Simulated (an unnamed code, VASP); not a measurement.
# TiO2: VASP beside the unnamed code, part 2 of 2

One calculation is typed for both programs; each brings its own data sets. How far apart do they land? The cell is taken from a series of runs on this material, whose earlier steps may have relaxed, scaled, displaced or heated it; both programs get it as it stands.

VASP 6.6.1 and the unnamed code.

So far: The structure; VASP: G0W0 gap, LDA.

**3. The unnamed code: G0W0 gap, LDA**

Level of this step: the unnamed code beside VASP: G0W0 on Kohn-Sham DFT, plane waves, LDA (unnamed code).

The unnamed code runs on its PAW soft_1 files.

The same cell, functional (in two slightly different forms) and mesh now go to the unnamed code, which takes its cutoff from its data sets.

File input.yaml:

```yaml
crystal:
  lattice:
    - [4.54534955, 0.0, 0.0]
    - [0.0, 5.51961944, 0.0]
    - [0.0, 0.0, 4.90919686]
  atoms:
    - { symbol: Ti, position: [0.5, 0.6735433344, 0.75] }
    - { symbol: Ti, position: [0.0, 0.8264566656, 0.25] }
    - { symbol: Ti, position: [0.5, 0.3264566656, 0.25] }
    - { symbol: Ti, position: [0.0, 0.1735433344, 0.75] }
    - { symbol: O, position: [0.7267146829, 0.6214461128, 0.0822389199] }
    - { symbol: O, position: [0.2267146829, 0.8785538872, 0.9177610801] }
    - { symbol: O, position: [0.7732853171, 0.8785538872, 0.5822389199] }
    - { symbol: O, position: [0.2732853171, 0.6214461128, 0.4177610801] }
    - { symbol: O, position: [0.7267146829, 0.3785538872, 0.5822389199] }
    - { symbol: O, position: [0.2267146829, 0.1214461128, 0.4177610801] }
    - { symbol: O, position: [0.7732853171, 0.1214461128, 0.0822389199] }
    - { symbol: O, position: [0.2732853171, 0.3785538872, 0.9177610801] }
kpoints:
  mp_grid: { grid: [4, 2, 4] }
hamiltonian:
  xc: lda
  pseudopotentials: { kind: paw, paw: { folder: soft_1 }, xc_functional: pbe }
scf:
  occupations: { method: fixed }
gw:
  n_empty_bands: 463
  ecut_chi: 140
  qp_bands: [v4, c4]
  qp_kpoints: band_edges
  screening: { model: contour_deformation }
```

Launch:

```
dft run input.yaml --threads 2 --pin off --max-ram 92160MiB --backend cuda --events-out ev --progress --plain --runs-dir out --devices 1 --max-vram 13GiB
```

Numbers of over 12 decimals in the logs are rounded to 6 here.

Output:

```text
GPUs: using 1 of 1 available (devices: 1).
Engine: dft, x86_64-unknown-linux-gnu
Pseudopotentials: kind: paw
Pseudopotential: Ti, paw, valence charge 12, recommended cutoff 420 eV (normal), soft_1/Ti.paw
Pseudopotential: O, paw, valence charge 6, recommended cutoff 420 eV (normal), soft_1/O.paw
Functional definition: SPW92
  exchange = slater_x
  correlation = pw_c
device memory: the entry about to start is reckoned to put 1.8 GiB on a device that reports 32.0 GiB free (of which the cap on the GPU budget leaves the run 13.0 GiB)
GPU FFT provider: cuFFT
GPU libraries: cuBLAS 13.8.2, cuFFT 12.4.0, cuSOLVER 12.3.4
Crystal: 12 atoms, lattice volume = 123.165 Å³
Basis set: ecut = 420 eV, 2417 PW (Γ)
Bands: 60, of which v1, the nominal top of the filled ones, is band 48 counted from 1 (47 counted from 0)
Symmetry: 8 space group operations
Space group: Pbcn (ITA 60), of the structure as read, at distance tolerance 5.0e-5 Å
k-points: 18 of 32
Non-local potential: Ti, projectors of the file, l = 0: 3, l = 1: 2, l = 2: 3, l = 3: 1
Non-local potential: O, projectors of the file, l = 0: 2, l = 1: 2, l = 2: 1
PAW form: soft (Blöchl's): semilocal exchange-correlation on the pseudo side does not see the compensation charge
PAW frozen core: Ti, regenerated for the run's functional, and the local potential with it (the file was generated under x = pbe(κ = 0.804, μ = 0.219515), c = pbe(β = 0.066725))
PAW frozen core: O, regenerated for the run's functional, and the local potential with it (the file was generated under x = pbe(κ = 0.804, μ = 0.219515), c = pbe(β = 0.066725))
PAW one-centre angular grid: Ti, 590 points (default); XC on 64 Gauss nodes
PAW one-centre angular grid: O, 110 points (default); XC on 64 Gauss nodes
Initial density: superposition of atomic densities (chi_scale 0.1, normalization cell, long waves kept (reshape's long-wave potential 0.00 eV rms))
Initial wavefunctions: pseudopotential atomic-orbital guess
GPU buffer pool allocated for 46080 grid points (all kernels)
GPU transforms: local potential and band sums: pruned to the plane-wave sphere, on 32×40×36
Functional: x = slater, c = lda
SCF iter   1: F=—  HF=-14261.235563 eV  |F-HF|=—  |Δ(HF+E_count)|=         —  Δρ=5.31e-2  dr2=3.01e0  ethr=3.10e-3  ⟨swp⟩=3.1  Hψ=3083  notcnv=0  defer=120
preconditioner: auto → Resta (q_TF=auto, 2.617 Å⁻¹)  ε∞=8.8  [insulator: Δε(μ)=2.572 eV  Ē_g=9.585 eV  n_scr=34 (ndim 8)  ℏωp=26.8 eV  f_vac=0.000  ε∞_Penn≈8.8]
SCF iter   2: F=—  HF=-14260.999269 eV  |F-HF|=—  |Δ(HF+E_count)|=   2.36e-1  Δρ=3.19e-2  dr2=9.51e-1  ethr=3.10e-3  ⟨swp⟩=3.0  Hψ=1890  notcnv=0  defer=131
SCF iter   3: F=—  HF=-14260.920449 eV  |F-HF|=—  |Δ(HF+E_count)|=   7.88e-2  Δρ=2.18e-2  dr2=6.08e-1  ethr=9.91e-4  ⟨swp⟩=2.0  Hψ=1486  notcnv=0  defer=122
SCF iter   4: F=—  HF=-14260.812784 eV  |F-HF|=—  |Δ(HF+E_count)|=   1.08e-1  Δρ=4.12e-3  dr2=1.88e-2  ethr=6.33e-4  ⟨swp⟩=2.0  Hψ=1562  notcnv=0  defer=122
SCF iter   5: F=—  HF=-14260.814003 eV  |F-HF|=—  |Δ(HF+E_count)|=   1.22e-3  Δρ=1.27e-3  dr2=2.58e-3  ethr=1.96e-5  ⟨swp⟩=2.6  Hψ=1502  notcnv=0  defer=174
SCF iter   6: F=—  HF=-14260.813962 eV  |F-HF|=—  |Δ(HF+E_count)|=   4.15e-5  Δρ=2.73e-4  dr2=7.54e-5  ethr=2.69e-6  ⟨swp⟩=2.0  Hψ=1434  notcnv=0  defer=174
SCF iter   7: F=—  HF=-14260.813966 eV  |F-HF|=—  |Δ(HF+E_count)|=   4.48e-6  Δρ=4.02e-5  dr2=2.08e-6  ethr=7.85e-8  ⟨swp⟩=2.4  Hψ=1576  notcnv=0  defer=116
SCF iter   8: F=-14260.813966 eV  HF=-14260.813966 eV  |F-HF|=5.52e-8  |Δ(HF+E_count)|=   1.67e-7  Δρ=9.47e-6  dr2=9.24e-8  ethr=1.04e-10  ⟨swp⟩=8.3  Hψ=4237  notcnv=0
SCF 1 converged in 8 iterations: F = -14260.813966 eV  dr2 = 9.24e-8
  greatest PAW one-centre occupation: 0.998 electrons in one spin orbital (limit 2), on the Ti atom at site 3 (counted from 0), in its partial waves of l = 0
device memory: the entry about to start is reckoned to put 2.1 GiB (of the 2.2 GiB reckoned in all, the device holds 0.1 GiB already) on a device that reports 33.3 GiB free (of which the cap on the GPU budget leaves the run 13.0 GiB)
NSCF: frozen V_eff on 18 k-points
the band table was solved once the SCF had ended and its energy, with any forces and stress, was formed, with the checks that follow a solve (4231 applications of the Hamiltonian). They found nothing against the state; the energy, forces and stress were not computed again (output.eigenvalues in the input reference)
device memory: the entry about to start is reckoned to put 3.6 GiB on a device that reports 33.4 GiB free (of which the cap on the GPU budget leaves the run 13.0 GiB)
NSCF: frozen V_eff on 18 k-points
G₀W₀ screening: q 1/18
[... further progress lines ...]
SCF converged after 8 iterations
Free energy (F): -14260.813966 eV
Harris-Foulkes:  -14260.813966 eV  (|F-HF|=5.52e-8)
Internal energy: -14260.813966 eV  (E = F + TS)
E sigma→0 (E₀):  -14260.813966 eV
Fermi energy:    8.543953 eV
--- Per-component energies (eV) ---
  E_band       = -783.108196
[...]
4    51     11.5535   -13.9199    -7.3031   -22.6753  0.7064    13.0660    13.0058  root
     4    52     11.5535   -13.9199    -7.3031   -22.6753  0.7064    13.0660    13.0058  root
     5    45      8.0721   -25.4434     4.4780   -20.8452  0.7081     7.9516     7.9519  root
     5    46      8.0721   -25.4434     4.4780   -20.8452  0.7081     7.9516     7.9519  root
     5    47      8.0721   -25.4434     4.4780   -20.8452  0.7081     7.9516     7.9519  root
     5    48      8.0721   -25.4434     4.4780   -20.8452  0.7081     7.9516     7.9519  root
     5    49     11.3673   -13.8892    -7.0793   -22.4065  0.7121    12.8593    12.8052  root
     5    50     11.3673   -13.8892    -7.0793   -22.4065  0.7121    12.8593    12.8052  root
     5    51     11.3673   -13.8892    -7.0793   -22.4065  0.7121    12.8593    12.8052  root
     5    52     11.3673   -13.8892    -7.0793   -22.4065  0.7121    12.8593    12.8052  root
     6    45      7.7658   -25.6489     4.2228   -21.3515  0.7133     7.6911     7.6912  root
     6    46      7.9863   -25.2421     4.5964   -20.5015  0.7060     7.8418     7.8422  root
     6    47      8.1293   -25.1836     4.0433   -21.0951  0.7100     8.0840     8.0841  root
     6    48      8.3878   -25.5680     4.4035   -21.0672  0.7096     8.2903     8.2905  root
     6    49     11.2742   -13.7015    -7.0031   -22.1607  0.7181    12.7819    12.7302  root
     6    50     11.3115   -13.7284    -7.2463   -22.4576  0.7140    12.8519    12.7944  root
     6    51     11.3261   -13.5453    -7.3811   -22.4151  0.7128    12.8732    12.8147  root
     6    52     11.6160   -13.8405    -7.3575   -22.6493  0.7050    13.1266    13.0673  root
     7    45      7.7287   -25.4089     4.2862   -21.0290  0.7099     7.6348     7.6350  root
     7    46      7.8257   -25.4016     4.2895   -21.0040  0.7135     7.7174     7.7176  root
     7    47      8.1534   -25.5647     4.5441   -20.8988  0.7078     8.0313     8.0316  root
     7    48      8.3261   -25.6703     4.5331   -21.0210  0.7083     8.2097     8.2100  root
     7    49     11.3086   -13.8716    -6.9924   -22.3206  0.7169    12.8180    12.7652  root
     7    50     11.3656   -13.6334    -7.1638   -22.2458  0.7137    12.8689    12.8141  root
[...]
17    45      7.6758   -25.2487     4.4963   -20.6210  0.7063     7.5441     7.5445  root
    17    46      7.6758   -25.2487     4.4963   -20.6210  0.7063     7.5441     7.5445  root
    17    47      7.6758   -25.2487     4.4963   -20.6210  0.7063     7.5441     7.5445  root
    17    48      7.6758   -25.2487     4.4963   -20.6210  0.7063     7.5441     7.5445  root
    17    49     11.5105   -13.9811    -7.0047   -22.4179  0.7122    12.9971    12.9425  root
    17    50     11.5105   -13.9811    -7.0047   -22.4179  0.7122    12.9971    12.9425  root
    17    51     11.5105   -13.9811    -7.0047   -22.4179  0.7122    12.9971    12.9425  root
    17    52     11.5105   -13.9811    -7.0047   -22.4179  0.7122    12.9971    12.9425  root
```

Run time: 54 s. Hardware: 1 × NVIDIA H100 80GB HBM3 (shared by up to 6 runs) with 2 threads of AMD EPYC 7R13 (Zen 3), shared host; peak memory 2.1 GiB.

**4. Differences**

Known differences besides the potentials themselves: the two LDA forms differ slightly; fixed occupations in the unnamed code, narrow Gaussian smearing in VASP; the cutoff is 420 eV in the unnamed code and 440 eV in VASP; VASP's log shows a relativistic correction to its local exchange, the unnamed code's none; the unnamed code integrates over frequency by contour deformation, VASP on a grid of NOMEGA points. Total energies have different zeros and are not compared.

Compared:

| quantity | unnamed code | VASP | difference |
| --- | --- | --- | --- |
| G0W0 gap on the mesh (eV) | 4.07 | 4.18 | -0.11 |
| Kohn-Sham gap under it (eV) | 2.53 | 2.52 | +0.01 |

**5. Results**

| Item | Value |
| --- | --- |
| difference in G0W0 gap on the mesh (G0W0 gap, LDA) | -0.11 eV |

In words: The difference in G0W0 gap on the mesh is -0.11 eV (G0W0 gap, LDA). Such differences can come from data sets, numerical settings and the points named under the comparisons, not from the functional's error against experiment.

**A fault in the set-up: too few frequencies**

The run discussed here is from an earlier part, so its input isn't shown above.

The frequency grid of VASP's G0W0 run drew no warning, which doesn't mean that it is fine enough. NOMEGA = 64 has to cover frequencies up to 401 eV, and near 10 eV its points are 1.00 eV apart. Unless CSHIFT is set, fewer frequencies also mean a wider broadening of the response, and a wide broadening shifts the quasiparticle levels.

The rerun takes more frequencies, sets the end of the grid's dense part (OMEGAMAX), and fixes CSHIFT so that grid and broadening can be tested one at a time. After a fresh ground state and empty bands, the GW step runs with these changes:

```diff
-NOMEGA = 64
+NOMEGA = 384
+MAXMEM = 1400
+OMEGAMAX = 30
+CSHIFT = 0.2
```

MAXMEM only caps each rank's memory. All runs of the test:

| run | NOMEGA | OMEGAMAX (eV) | CSHIFT (eV) | spacing near 10 eV (eV) | gap (eV) |
| --- | --- | --- | --- | --- | --- |
| first run | 64 | default | default | 1.00 | 4.177 |
| the same again | 64 | default | default | 1.00 | 4.177 |
| test | 192 | 30 | 0.4 | 0.31 | 4.083 |
| test | 192 | 30 | 0.2 | 0.31 | 4.055 |
| rerun | 384 | 30 | 0.2 | 0.15 | 4.066 |

Doubling the grid from 192 to 384 points moves the gap by 11 meV. Halving the broadening from 0.4 to 0.2 eV moves it by 27 meV. The rerun is thus converged in the frequency integration to about 0.03 eV. Differences are taken before rounding. The first run was on 16 MPI ranks of Intel Xeon Platinum 8259CL at 2.50GHz (Skylake/Cascade Lake), shared host. The new runs used another build of VASP 6.6.1, on 32 MPI ranks of AMD EPYC (Zen 3) in a virtual machine, shared host.

The quasiparticle gap on this mesh is 4.07 eV, not 4.18 eV: the first grid put it 0.11 eV (3 %) too high. The GW correction to the starting gap is +1.55 eV in place of +1.66 eV. Any other number that rests on VASP's first quasiparticle levels is still that of the coarse grid. The reruns keep the bands, response cutoff and k mesh of the first, so they say nothing about convergence in those.

Beside the unnamed code, whose run is unchanged:

| quantity (eV) | unnamed code | VASP, first | VASP, rerun | difference, first | difference, rerun |
| --- | --- | --- | --- | --- | --- |
| G0W0 gap | 4.07 | 4.18 | 4.07 | -0.11 | 0.00 |

The two programs' G0W0 gaps were 0.11 eV apart, and now agree to 0.01 eV. Most of the first difference came from VASP's frequency grid.

[Lines on the potential files, build, host, timing and source positions are cut from VASP's logs without a mark.]

[Logs are printed without paths, hosts, clocks, repeated set-up lines and the standing remarks that a program may print on its own settings, such as how far it seeks lower states.]

[Hosts, paths, dates, database ids (printed as entryN), source tags and the programs' standing remarks are cut or masked in the printed files.]
